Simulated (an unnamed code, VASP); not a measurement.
**MgBeS3: VASP beside the unnamed code**

```
Mg Be S
1.0
     3.74870    0.00000    0.00000
    -1.87435    3.24647    0.00000
     0.00000    0.00000    7.45884
Mg Be S
1 1 3
Direct
  0.66667 0.33333 0.20944
  0.33333 0.66667 0.64518
  0.33333 0.66667 0.37899
  0.00000 0.00000 0.01985
  0.00000 0.00000 0.73654
```

Alike in both runs: functional PBE; k mesh 5 × 5 × 2; occupations gaussian, width 0.2 eV; no spin polarisation.

The unnamed code relaxed the structure, and its values are those at the end. VASP's run is a single point on that final structure, the one shown.

|  | VASP | unnamed code |
| --- | --- | --- |
| version | VASP 6.6.1 | unnamed code |
| potentials or method | VASP PAW PBE potentials, release 64 (Mg_sv, Be, S), cutoff 600 eV | scalar-relativistic, plane waves, PAW |
| valence electrons in the cell | 30 | 30 |

VASP gave:

| Property | Result |
| --- | --- |
| gap on the k mesh at the Fermi level (eV) | 1.47 |
| least direct gap on the mesh (eV) | 1.47 |
| rms of the force components (eV/Å) | 0.034 |

Task: Estimate the unnamed code's values.

Result: gap on the k mesh at the Fermi level (eV): 1.45; least direct gap on the mesh (eV): 1.45; rms of the force components (eV/Å): 0.010.

The functional is the same, so the differences come from potentials, cutoffs and numerics.

The k mesh is coarse, so the values compare programs but aren't converged. Noted on VASP's run: the cutoff is short for stress, so the pressure is rough.

A second look at the settings:

A setting needs another look in the VASP run above. ENCUT = 600 eV leaves little margin over the default cutoff (ENMAX) of the Mg_sv potential. An incomplete basis shows most in the stress, where it acts as a false pressure (Pulay stress), and so also in a relaxed cell. The usual choice for stresses is about 1.3 times the largest ENMAX.

So the calculation was run again with this line in the INCAR, all else as before:

```
ENCUT = 650
```

|  | first run | second run |
| --- | --- | --- |
| pressure (GPa) | -0.18 | -0.24 |
| gap on the k mesh (eV) | 1.47 | 1.47 |
| largest force on an atom (eV/Å) | 0.095 | 0.096 |

Here the changes are small in absolute terms, which could only be known by checking.

Both runs used VASP 6.6.1, the later one in a build with local bug fixes that don't change this comparison.

Launch commands:

- VASP: `mpirun -np 1 vasp_std > vasp.out`
- unnamed code: `dft run input.yaml --threads 1 --pin off --max-ram 2560MiB --backend cpu --events-out ev --progress --plain --runs-dir out`
